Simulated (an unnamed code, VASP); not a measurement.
# WO2 in two plane-wave programs

Aim: how closely do two programs agree when they are given the same cell, functional and k mesh? The cell is taken from a series of runs on this material, whose earlier steps may have relaxed, scaled, displaced or heated it; both programs get it as it stands.

Program: the unnamed code. Level of theory: plane waves, with VASP 6.6.1 beside it; LDA. Results are calculated unless marked as measured.

**1. The starting structure**

The cell holds 3 atoms: 1 W and 2 O. Cell: a = 2.855 Å, b = 2.833 Å, c = 28.308 Å, α = 90.0°, β = 90.0°, γ = 120.2°. Vacuum lies along c.

Coordinates:

```xyz
3
Lattice="2.8546 0.0000 0.0000 -1.4273 2.4474 0.0000 0.0000 0.0000 28.3080" Properties=species:S:1:pos:R:3
W     0.0000    0.0000   10.0000
O     0.0000    1.6443   11.1910
O     1.4273    0.8030    8.8090
```

**2. VASP: zone-centre phonons, LDA, pair 1**

Second derivatives magnify differences that forces hide, and they need a tight electronic threshold.

Lines of VASP's logs that name or quote its potential files are left out.

File INCAR:

```
SYSTEM = WO2
PREC = Accurate
ENCUT = 600
EDIFF = 1E-08
NELM = 120
ISMEAR = 1
SIGMA = 0.2
LREAL = .FALSE.
ALGO = Normal
GGA = CA
NBANDS = 15
LASPH = .TRUE.
LORBIT = 11
LWAVE = .FALSE.
LCHARG = .FALSE.
ISIF = 2
LDIPOL = .TRUE.
IDIPOL = 3
DIPOL = 0.5 0.5 0.353
LVHAR = .TRUE.
IBRION = 8
GGA_COMPAT = .FALSE.
NELMDL = -8
KPAR = 2
```

File POSCAR:

```
WO2
1.0
    2.8545574223      0.0000000000      0.0000000000
   -1.4272787112      2.4473980518      0.0000000000
    0.0000000000      0.0000000000     28.3080000000
W O
1 2
Direct
    0.0000000000      0.0000000000      0.3532570298
    0.3359380943      0.6718761886      0.3953298795
    0.6640619057      0.3281238114      0.3111841801
```

File KPOINTS:

```
Automatic mesh
0
Gamma
18 18 1
0 0 0
```

PAW data sets: W and O (LDA family, release 64).

Started as:

```console
$ mpirun -np 2 vasp_std
```

Numbers of over 12 decimals in the logs are rounded to 6 here.

The program printed:

```text
[banner, memory and clock lines left out]
running    2 mpi-ranks, on    1 nodes
 distrk:  each k-point on    1 cores,    2 groups
 distr:  one band on    1 cores,    1 groups

 POSCAR found type information on POSCAR W O
 POSCAR found :  2 types and       3 ions
 LDA part: xc-table for (Slater(with rela. corr.)+CA(PZ))
 , standard interpolation
 POSCAR, INCAR and KPOINTS ok, starting setup
 FFT: planning ... GRIDC
 FFT: planning ... GRID_SOFT
 FFT: planning ... GRID
 WAVECAR not read
 entering main loop
       N       E                     dE             d eps       ncg     rms          rms(c)
DAV:   1     0.176787148569E+03    0.17679E+03   -0.70254E+03  2738   0.986E+02
DAV:   2    -0.122916584111E+02   -0.18908E+03   -0.17470E+03  4898   0.215E+02
DAV:   3    -0.346540650925E+02   -0.22362E+02   -0.22110E+02  3815   0.970E+01
DAV:   4    -0.350161947307E+02   -0.36213E+00   -0.36000E+00  3619   0.145E+01
DAV:   5    -0.350209430868E+02   -0.47484E-02   -0.47431E-02  3703   0.151E+00
DAV:   6    -0.350210313703E+02   -0.88283E-04   -0.88270E-04  3703   0.203E-01
DAV:   7    -0.350210338520E+02   -0.24817E-05   -0.24812E-05  3850   0.285E-02
DAV:   8    -0.350210339420E+02   -0.89935E-07   -0.89851E-07  3731   0.489E-03    0.398E+01
DAV:   9    -0.309204630766E+02    0.41006E+01   -0.17391E+01  3696   0.377E+01    0.133E+01
DAV:  10    -0.306796342421E+02    0.24083E+00   -0.38740E+00  3360   0.197E+01    0.134E+01
DAV:  11    -0.304081521677E+02    0.27148E+00   -0.64736E-01  3605   0.855E+00    0.398E+00
DAV:  12    -0.303968784537E+02    0.11274E-01   -0.62346E-02  3325   0.249E+00    0.928E-01
DAV:  13    -0.303969577016E+02   -0.79248E-04   -0.18544E-03  3934   0.357E-01    0.478E-01
DAV:  14    -0.303968698243E+02    0.87877E-04   -0.76434E-04  3003   0.227E-01    0.228E-01
[...]
DAV:  22    -0.303969794196E+02   -0.73003E-06   -0.82200E-09  3134   0.407E-04    0.811E-04
DAV:  23    -0.303969802635E+02   -0.84387E-06   -0.18448E-08  3087   0.530E-04    0.506E-04
DAV:  24    -0.303969808799E+02   -0.61643E-06   -0.22067E-08  3162   0.489E-04    0.229E-04
DAV:  25    -0.303969810002E+02   -0.12029E-06   -0.11193E-09  2989   0.160E-04    0.103E-04
DAV:  26    -0.303969810338E+02   -0.33552E-07   -0.34942E-10  2898   0.108E-04    0.104E-05
DAV:  27    -0.303969810566E+02   -0.22785E-07   -0.10554E-10  2534   0.752E-05    0.552E-05
DAV:  28    -0.303969810705E+02   -0.13906E-07   -0.11172E-11  2709   0.435E-05    0.442E-06
DAV:  29    -0.303969810762E+02   -0.57134E-08    0.18142E-11  2835   0.303E-05
   1 F= -.30396981E+02 E0= -.30396607E+02  d E =-.112358E-02
 Linear response reoptimize wavefunctions to high precision
DAV:   1    -0.303969810770E+02   -0.77830E-09    0.38775E-11  3136   0.148E-05
DAV:   2    -0.303969810770E+02    0.10004E-10    0.39335E-11  2793   0.471E-06
 Linear response DOF=           6
 Linear response progress:
  Degree of freedom:   1/  6
       N       E                     dE             d eps       ncg     rms          rms(c)
RMM:   1    -0.109781527626E+00   -0.10978E+00   -0.85066E-02  6134   0.209E+00
RMM:   2    -0.104856363341E+00    0.49252E-02   -0.47896E-03  4299   0.493E-01    0.176E-01
RMM:   3    -0.104391907039E+00    0.46446E-03   -0.29504E-04  4273   0.981E-02    0.101E-01
RMM:   4    -0.104340775634E+00    0.51131E-04   -0.35341E-04  4290   0.116E-01    0.113E-02
RMM:   5    -0.104388748069E+00   -0.47972E-04   -0.38517E-06  4676   0.121E-02    0.332E-03
RMM:   6    -0.104400811598E+00   -0.12064E-04   -0.37177E-07  4647   0.371E-03    0.740E-04
RMM:   7    -0.104400675834E+00    0.13576E-06   -0.35724E-08  4767   0.986E-04    0.224E-04
RMM:   8    -0.104400787363E+00   -0.11153E-06   -0.56161E-09  4815   0.231E-04    0.371E-05
RMM:   9    -0.104400742643E+00    0.44720E-07   -0.15118E-08  5011   0.551E-05    0.126E-05
RMM:  10    -0.104400772670E+00   -0.30027E-07    0.10260E-08  4717   0.276E-05    0.236E-06
RMM:  11    -0.104400777034E+00   -0.43632E-08    0.18672E-08  4814   0.143E-05    0.823E-07
 first order change of Fermi-energy   0.42238E-02
 force on displaced ion       1 direction 1 : -13.924   0.000   0.000
 Linear response progress:
  Degree of freedom:   2/  6
       N       E                     dE             d eps       ncg     rms          rms(c)
RMM:   1    -0.110815324600E+00   -0.11082E+00   -0.92699E-02  6112   0.209E+00
RMM:   2    -0.105052704275E+00    0.57626E-02   -0.51114E-03  4302   0.498E-01    0.174E-01
RMM:   3    -0.104531491596E+00    0.52121E-03   -0.30602E-04  4265   0.101E-01    0.996E-02
RMM:   4    -0.104434572017E+00    0.96920E-04   -0.38807E-04  4344   0.121E-01    0.127E-02
RMM:   5    -0.104455796794E+00   -0.21225E-04   -0.54485E-06  4760   0.143E-02    0.792E-03
RMM:   6    -0.104493623518E+00   -0.37827E-04   -0.87499E-07  4551   0.636E-03    0.118E-03
RMM:   7    -0.104492736685E+00    0.88683E-06   -0.55608E-08  4718   0.161E-03    0.254E-04
RMM:   8    -0.104492438313E+00    0.29837E-06   -0.10764E-08  4898   0.363E-04    0.148E-04
RMM:   9    -0.104492319276E+00    0.11904E-06   -0.86110E-09  4888   0.141E-04    0.228E-05
RMM:  10    -0.104492293226E+00    0.26051E-07    0.29812E-10  4931   0.411E-05    0.923E-06
RMM:  11    -0.104492305250E+00   -0.12024E-07    0.27412E-09  4921   0.342E-05    0.359E-06
[...]
RMM:   7    -0.149430311422E+00   -0.83610E-04   -0.26301E-05  4616   0.278E-02    0.495E-03
RMM:   8    -0.149603427888E+00   -0.17312E-03   -0.37494E-05  4774   0.258E-02    0.181E-03
RMM:   9    -0.149628044116E+00   -0.24616E-04   -0.38993E-06  4946   0.752E-03    0.111E-03
RMM:  10    -0.149657316926E+00   -0.29273E-04   -0.33142E-06  4874   0.598E-03    0.557E-04
RMM:  11    -0.149659526596E+00   -0.22097E-05   -0.64674E-07  5067   0.260E-03    0.367E-04
RMM:  12    -0.149658117562E+00    0.14090E-05    0.17590E-08  5089   0.146E-03    0.203E-04
RMM:  13    -0.149654551599E+00    0.35660E-05    0.50895E-07  5149   0.992E-04    0.138E-04
RMM:  14    -0.149647026159E+00    0.75254E-05   -0.38172E-07  5205   0.837E-04    0.660E-05
RMM:  15    -0.149644211328E+00    0.28148E-05   -0.33455E-07  4998   0.297E-04    0.332E-05
RMM:  16    -0.149641577877E+00    0.26335E-05   -0.22180E-07  5105   0.266E-04    0.158E-05
RMM:  17    -0.149640558742E+00    0.10191E-05   -0.32919E-08  5092   0.173E-04    0.500E-06
RMM:  18    -0.149640440584E+00    0.11816E-06   -0.10079E-07  5039   0.604E-05    0.320E-06
RMM:  19    -0.149640376163E+00    0.64421E-07   -0.78091E-08  5019   0.486E-05    0.110E-06
RMM:  20    -0.149640431772E+00   -0.55609E-07   -0.61357E-08  4553   0.223E-05    0.131E-06
RMM:  21    -0.149640493703E+00   -0.61931E-07   -0.50873E-08  4961   0.207E-05    0.962E-07
RMM:  22    -0.149640580639E+00   -0.86936E-07   -0.48364E-08  4586   0.167E-05    0.233E-07
RMM:  23    -0.149640602387E+00   -0.21748E-07    0.10052E-08  4523   0.136E-05    0.150E-07
RMM:  24    -0.149640610353E+00   -0.79660E-08   -0.16961E-08  4353   0.130E-05    0.479E-08
 first order change of Fermi-energy   0.13611E+00
 force on displaced ion       1 direction 3 :   0.000  -0.019 -32.336
 Linear response progress:
  Degree of freedom:   4/  6
       N       E                     dE             d eps       ncg     rms          rms(c)
RMM:   1    -0.350269361198E+00   -0.35027E+00    0.29830E-01 10188   0.434E+00
RMM:   2    -0.344989779756E+00    0.52796E-02   -0.72246E-03  7493   0.677E-01    0.272E-01
RMM:   3    -0.346112823952E+00   -0.11230E-02   -0.46860E-04  7182   0.145E-01    0.156E-01
RMM:   4    -0.347734296867E+00   -0.16215E-02   -0.31748E-04  6811   0.129E-01    0.169E-02
RMM:   5    -0.347607983756E+00    0.12631E-03   -0.14568E-05  8304   0.264E-02    0.405E-03
RMM:   6    -0.347556269854E+00    0.51714E-04   -0.10546E-06  7863   0.668E-03    0.151E-03
RMM:   7    -0.347548333550E+00    0.79363E-05   -0.87274E-08  8624   0.196E-03    0.770E-04
RMM:   8    -0.347547815794E+00    0.51776E-06   -0.33715E-08  8917   0.571E-04    0.249E-04
RMM:   9    -0.347547694794E+00    0.12100E-06    0.26313E-08  9016   0.208E-04    0.691E-05
RMM:  10    -0.347547622530E+00    0.72264E-07    0.24093E-08  8633   0.670E-05    0.228E-05
RMM:  11    -0.347547649280E+00   -0.26750E-07   -0.20602E-08  8899   0.381E-05    0.557E-06
RMM:  12    -0.347547640513E+00    0.87672E-08    0.41339E-10  8916   0.267E-05    0.189E-06
 first order change of Fermi-energy  -0.19488E-02
 force on displaced ion       2 direction 1 :  -9.066  -0.072  -0.074
 Linear response progress:
  Degree of freedom:   5/  6
       N       E                     dE             d eps       ncg     rms          rms(c)
RMM:   1    -0.350025177431E+00   -0.35003E+00    0.29320E-01  5705   0.434E+00
RMM:   2    -0.344418865114E+00    0.56063E-02   -0.74749E-03  4170   0.682E-01    0.267E-01
RMM:   3    -0.345567718480E+00   -0.11489E-02   -0.48348E-04  4002   0.145E-01    0.152E-01
RMM:   4    -0.347186534191E+00   -0.16188E-02   -0.30769E-04  3744   0.126E-01    0.170E-02
RMM:   5    -0.347077109865E+00    0.10942E-03   -0.14170E-05  4655   0.261E-02    0.594E-03
RMM:   6    -0.347025884368E+00    0.51225E-04   -0.17001E-06  4484   0.817E-03    0.180E-03
RMM:   7    -0.347010385877E+00    0.15498E-04   -0.10726E-07  4565   0.219E-03    0.844E-04
RMM:   8    -0.347009224029E+00    0.11618E-05   -0.12306E-08  4935   0.598E-04    0.330E-04
RMM:   9    -0.347009197796E+00    0.26233E-07   -0.21344E-09  4921   0.283E-04    0.741E-05
RMM:  10    -0.347008970324E+00    0.22747E-06    0.30390E-09  4758   0.769E-05    0.232E-05
RMM:  11    -0.347009018855E+00   -0.48531E-07   -0.14785E-08  4928   0.340E-05    0.507E-06
RMM:  12    -0.347009014678E+00    0.41776E-08    0.50377E-09  4899   0.204E-05    0.151E-06
 first order change of Fermi-energy   0.11710E+00
 force on displaced ion       2 direction 2 :   0.000  -8.900   0.033
 Linear response progress:
  Degree of freedom:   6/  6
       N       E                     dE             d eps       ncg     rms          rms(c)
RMM:   1    -0.428316387243E+00   -0.42832E+00    0.24885E-01  6670   0.474E+00
RMM:   2    -0.390057743239E+00    0.38259E-01   -0.17424E-02  4637   0.111E+00    0.687E-01
RMM:   3    -0.389609056147E+00    0.44869E-03   -0.12401E-02  4503   0.684E-01    0.449E-01
[... 3 lines left out ...]
RMM:   7    -0.389050578944E+00    0.56862E-04   -0.10219E-05  4667   0.221E-02    0.290E-03
RMM:   8    -0.389068891365E+00   -0.18312E-04   -0.72088E-07  4617   0.468E-03    0.158E-03
RMM:   9    -0.389115797786E+00   -0.46906E-04   -0.25326E-06  4817   0.675E-03    0.762E-04
RMM:  10    -0.389134947280E+00   -0.19149E-04   -0.10222E-06  5055   0.384E-03    0.452E-04
RMM:  11    -0.389134687494E+00    0.25979E-06   -0.35196E-07  4942   0.188E-03    0.273E-04
RMM:  12    -0.389130464108E+00    0.42234E-05   -0.16828E-07  5180   0.119E-03    0.117E-04
RMM:  13    -0.389125525700E+00    0.49384E-05   -0.99586E-08  5190   0.694E-04    0.588E-05
RMM:  14    -0.389121249704E+00    0.42760E-05   -0.18626E-07  5167   0.380E-04    0.413E-05
RMM:  15    -0.389117662468E+00    0.35872E-05   -0.51962E-08  5154   0.273E-04    0.155E-05
RMM:  16    -0.389116504451E+00    0.11580E-05   -0.13025E-07  5020   0.124E-04    0.981E-06
RMM:  17    -0.389115827105E+00    0.67735E-06    0.66136E-09  5059   0.997E-05    0.390E-06
RMM:  18    -0.389115647237E+00    0.17987E-06   -0.63481E-08  5090   0.659E-05    0.219E-06
RMM:  19    -0.389115643638E+00    0.35992E-08   -0.22699E-08  4981   0.411E-05    0.149E-06
 first order change of Fermi-energy  -0.29011E+01
 force on displaced ion       2 direction 3 :  -0.000   0.034 -23.702
 Linear response finished
```

Parts of OUTCAR (step 2):

```text
ion  position               nearest neighbor table
   1  0.000  0.000  0.353-   3 2.02   2 2.02   3 2.02   2 2.02   3 2.03   2 2.03
   2  0.336  0.672  0.395-   1 2.02   1 2.02   1 2.03
   3  0.664  0.328  0.311-   1 2.02   1 2.02   1 2.03

  LATTYP: Found a base centered orthorhombic cell.
 ALAT       =     2.8545574223
 B/A-ratio  =     1.7147302995
 C/A-ratio  =     9.9167737103

 Subroutine GETGRP returns: Found  4 space group operations
 (whereof  2 operations were pure point group operations)

The static configuration has the point symmetry C_1h.
 The point group associated with its full space group is C_2h.

 Found     91 irreducible k-points:

   k-points           NKPTS =     91   k-points in BZ     NKDIM =     91   number of bands    NBANDS=     15

   dimension x,y,z NGX =    24 NGY =   24 NGZ =  240
   dimension x,y,z NGXF=    48 NGYF=   48 NGZF=  480

   ENCUT  =  600.0 eV  44.10 Ry    6.64 a.u.   5.70  5.66 56.54*2*pi/ulx,y,z

   NELECT =      18.0000    total number of electrons

 k-points in reciprocal lattice and weights: Automatic mesh
   0.00000000  0.00000000  0.00000000       0.003
   0.05555556 -0.00000000  0.00000000       0.012
   0.11111111 -0.00000000  0.00000000       0.012
   0.16666667  0.00000000  0.00000000       0.012
   0.22222222 -0.00000000  0.00000000       0.012
   0.27777778 -0.00000000  0.00000000       0.012
   0.33333333 -0.00000000  0.00000000       0.012
   0.38888889 -0.00000000  0.00000000       0.012
   0.44444444 -0.00000000  0.00000000       0.012
[...]
0.11111111  0.44444444  0.00000000       0.006
   0.00000000  0.50000000  0.00000000       0.003

 dipolmoment           0.000000      0.000000      0.000000 electrons x Angstroem

 average (electrostatic) potential at core
       1 -51.9321       2 -82.0600       3 -82.0600

  Total        0.7919625      0.8040584      0.3168942     -0.0000000     -0.0054193      0.0000000
  in kB        6.4159747      6.5139680      2.5672746     -0.0000000     -0.0439041      0.0000000
  external PRESSURE =       5.1657391 kB  Pullay stress =       0.0000000 kB

  energy-cutoff  :      600.00
  volume of cell :      197.77
      direct lattice vectors                 reciprocal lattice vectors
     2.854557422  0.000000000  0.000000000     0.350317003  0.204298602  0.000000000
    -1.427278711  2.447398052  0.000000000     0.000000000  0.408597204  0.000000000
     0.000000000  0.000000000 28.308000000     0.000000000  0.000000000  0.035325703

 POSITION                                       TOTAL-FORCE (eV/Angst)
 -----------------------------------------------------------------------------------
      0.00000      0.00000     10.00000         0.000000     -0.000000      0.000000
     -0.00000      1.64435     11.19100         0.000000     -0.002579      0.169580
      1.42728      0.80305      8.80900        -0.000000      0.002579     -0.169580
 -----------------------------------------------------------------------------------
    total drift:                                0.000000     -0.000005      0.000009

 Eigenvectors and eigenvalues of the dynamical matrix
 ----------------------------------------------------

   1 f  =   19.830540 THz   124.598956 2PiTHz  661.475603 cm-1    82.012485 meV
             X         Y         Z           dx          dy          dz
      0.000000  0.000000 10.000000    -0.000000    0.000341   -0.334536
     -0.000000  1.644348 11.190998     0.000000   -0.001088    0.666364
      1.427279  0.803050  8.809002     0.000000   -0.001088    0.666364

   2 f  =   19.364781 THz   121.672505 2PiTHz  645.939555 cm-1    80.086262 meV
             X         Y         Z           dx          dy          dz
      0.000000  0.000000 10.000000    -0.000000    0.000000    0.000000
     -0.000000  1.644348 11.190998     0.000000   -0.002033    0.707104
      1.427279  0.803050  8.809002    -0.000000    0.002033   -0.707104

   3 f  =   13.067447 THz    82.105192 2PiTHz  435.883117 cm-1    54.042595 meV
             X         Y         Z           dx          dy          dz
      0.000000  0.000000 10.000000    -0.000000   -0.000000   -0.000000
     -0.000000  1.644348 11.190998     0.707107   -0.000000   -0.000000
      1.427279  0.803050  8.809002    -0.707107    0.000000    0.000000

   4 f  =   12.768463 THz    80.226616 2PiTHz  425.910064 cm-1    52.806094 meV
             X         Y         Z           dx          dy          dz
      0.000000  0.000000 10.000000    -0.000000   -0.000000   -0.000000
     -0.000000  1.644348 11.190998    -0.000000   -0.707104   -0.002033
      1.427279  0.803050  8.809002     0.000000    0.707104    0.002033

   5 f  =   11.299222 THz    70.995103 2PiTHz  376.901461 cm-1    46.729804 meV
             X         Y         Z           dx          dy          dz
      0.000000  0.000000 10.000000    -0.000000    0.383995    0.001180
     -0.000000  1.644348 11.190998     0.000000   -0.652895   -0.000868
      1.427279  0.803050  8.809002     0.000000   -0.652895   -0.000868

   6 f  =   11.167274 THz    70.166054 2PiTHz  372.500174 cm-1    46.184115 meV
             X         Y         Z           dx          dy          dz
      0.000000  0.000000 10.000000    -0.385253   -0.000000   -0.000000
     -0.000000  1.644348 11.190998     0.652526    0.000000    0.000000
      1.427279  0.803050  8.809002     0.652526    0.000000    0.000000

   7 f/i=    0.002656 THz     0.016689 2PiTHz    0.088600 cm-1     0.010985 meV
             X         Y         Z           dx          dy          dz
      0.000000  0.000000 10.000000     0.922811   -0.000000   -0.000000
     -0.000000  1.644348 11.190998     0.272415   -0.000000   -0.000000
      1.427279  0.803050  8.809002     0.272415   -0.000000   -0.000000

   8 f/i=    0.012670 THz     0.079611 2PiTHz    0.422639 cm-1     0.052401 meV
             X         Y         Z           dx          dy          dz
      0.000000  0.000000 10.000000    -0.000000   -0.923321   -0.004817
     -0.000000  1.644348 11.190998    -0.000000   -0.271524   -0.001417
      1.427279  0.803050  8.809002    -0.000000   -0.271524   -0.001417

   9 f/i=    1.074538 THz     6.751522 2PiTHz   35.842731 cm-1     4.443930 meV
             X         Y         Z           dx          dy          dz
      0.000000  0.000000 10.000000     0.000000   -0.005080    0.942370
     -0.000000  1.644348 11.190998     0.000000   -0.000957    0.236549
      1.427279  0.803050  8.809002     0.000000   -0.000957    0.236549

 ELASTIC MODULI CONTR FROM IONIC RELAXATION (kBar)
 Direction    XX          YY          ZZ          XY          YZ          ZX
 --------------------------------------------------------------------------------
 XX        -530.7863    -15.6116   -395.4799      0.0000    236.7260     -0.0000
 YY         -15.6116   -534.9525   -390.9540      0.0000   -242.0637      0.0000
 ZZ        -395.4799   -390.9540   -563.8647      0.0000     -0.3498      0.0000
 XY           0.0000      0.0000      0.0000   -254.4035      0.0000    267.1510
 YZ         236.7260   -242.0637     -0.3498      0.0000   -221.6018      0.0000
 ZX          -0.0000      0.0000      0.0000    267.1510      0.0000   -280.5373
 --------------------------------------------------------------------------------

 vacuum level on the upper side and lower side of the slab         1.966         1.966
```

This run has no spin polarisation, so a moment on W, if there is one, isn't seen. Energies printed during the response cycles are not total energies of the cell. The data set W keeps the semicore shell frozen, which is cheaper and a little less accurate.

**A fault in the set-up: the dipole correction in a response run**

The input of VASP's phonon run in step 2 combines linear response (IBRION = 8) with the dipole correction (LDIPOL). VASP doesn't warn of that, but in this version the combination can spoil the modes that move atoms along the normal. The modes show it: a free slab can be moved in any direction at no cost, so three of them must be zero, yet only two lie within 10 cm⁻¹ of zero.

The rerun leaves the dipole correction out. Changes to INCAR:

```diff
-LDIPOL = .TRUE.
-IDIPOL = 3
-DIPOL = 0.5 0.5 0.353
-LVHAR = .TRUE.
-KPAR = 2
+KPAR = 8
```

KPAR shares the k points among the ranks. The runs side by side:

| run | LDIPOL |
| --- | --- |
| first run | on |
| rerun | off |
| finite displacements | on |

The modes in cm⁻¹, with imaginary ones negative and each column sorted, so that a row need not be the same vibration throughout:

| no. | first run | rerun | finite displacements |
| --- | --- | --- | --- |
| 1 | -35.8 | -0.5 | -0.2 |
| 2 | -0.4 | -0.3 | -0.1 |
| 3 | -0.1 | -0.1 | -0.1 |
| 4 | 372.5 | 372.5 | 372.6 |
| 5 | 376.9 | 376.9 | 375.9 |
| 6 | 425.9 | 425.9 | 427.4 |
| 7 | 435.9 | 435.9 | 435.1 |
| 8 | 645.9 | 602.7 | 604.8 |
| 9 | 661.5 | 643.5 | 643.1 |

Finite displacements (IBRION = 6) are an independent check, and do work with the dipole correction. Row by row, the rerun and that check differ by at most 2.2 cm⁻¹. Differences are taken before rounding. The first run was on 2 MPI ranks of Intel Xeon Platinum 8375C at 2.90GHz (Ice Lake), shared host. The new runs used another build of VASP 6.6.1, on 8 MPI ranks of AMD EPYC (Zen 4) in a virtual machine, shared host.

Row by row, the first run and the rerun differ most at no. 1 (-35.8 against -0.5 cm⁻¹), no. 8 (645.9 against 602.7 cm⁻¹) and no. 9 (661.5 against 643.5 cm⁻¹). These values supersede the first ones. Other numbers and conclusions above still rest on the first settings, and may be off too.

(Part 1 of 2 ends here.)

[Lines on the potential files, build, host, timing and source positions are cut from VASP's logs without a mark.]

[Logs are printed without paths, hosts, clocks, repeated set-up lines and the standing remarks that a program may print on its own settings, such as how far it seeks lower states.]

[Hosts, paths, dates, database ids (printed as entryN), source tags and the programs' standing remarks are cut or masked in the printed files.]

[VASP runs that did not converge can be left out without a line of their own.]
